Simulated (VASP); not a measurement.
MgO (vib):

```xyz
2
Lattice="0.0000 2.1245 2.1245 2.1245 0.0000 2.1245 2.1245 2.1245 0.0000" Properties=species:S:1:pos:R:3 pbc="T T T"
Mg    0.0000    0.0000    0.0000
O     2.1245    2.1245    2.1245
```

```yaml
Program: VASP 6.6.1
Task: relaxation of cell and atoms
Functional: LDA
Potentials_or_basis: VASP PAW LDA potentials, release 64 (Mg_sv, O)
Cutoff: 600 eV
k_mesh: 8 × 8 × 8
Occupations: gaussian, width 0.1 eV
Spin: no spin polarisation
```

At the start: pressure -9.4 GPa; volume 9.59 Å³/atom.

Question: How do energy, volume and symmetry change on relaxing?

Answer: Over 3 steps the energy falls by 18.1 meV/atom and the volume is 9.01 Å³/atom (-6.1 %); space group Fm-3m (No. 225, to 0.05 Å).

The path:
```
step  energy change (eV)  largest force (eV/Å)  pressure (GPa)  volume (Å³)
   1              0.0000                0.0000           -9.44        19.18
   2             -0.0322                0.0000            3.59        17.65
   3             -0.0362                0.0000            0.03        18.01
```

Final structure:
```
Mg O
1.0
     0.00000    2.08051    2.08051
     2.08051    0.00000    2.08051
     2.08051    2.08051    0.00000
Mg O
1 1
Direct
  0.00000 0.00000 0.00000
  0.50000 0.50000 0.50000
```

Caveat: the cutoff is under 1.25 times the usual one of these potentials, so pressure, stress and relaxed cells hold a basis-set (Pulay) error.

A second look at the settings:

A setting needs another look in the VASP run above. ENCUT = 600 eV leaves little margin over the default cutoff (ENMAX) of the Mg_sv potential. An incomplete basis shows most in the stress, where it acts as a false pressure (Pulay stress), and so also in a relaxed cell. The usual choice for stresses is about 1.3 times the largest ENMAX.

The run was repeated with this line in the INCAR, and nothing else changed:

```
ENCUT = 650
```

|  | first run | second run |
| --- | --- | --- |
| relaxed volume per atom (Å³) | 9.01 | 8.99 |

Here the values hardly move, which could only be known by checking.

Both runs used VASP 6.6.1, the later one in a build with local bug fixes that don't change this comparison. The second took 7.7 s on one core of an Intel Xeon 6975P-C, on a shared host.

The run was launched with:

```sh
cat potpaw_LDA.64/Mg_sv/POTCAR potpaw_LDA.64/O/POTCAR > POTCAR
mpirun -np 1 vasp_std > vasp.out
```
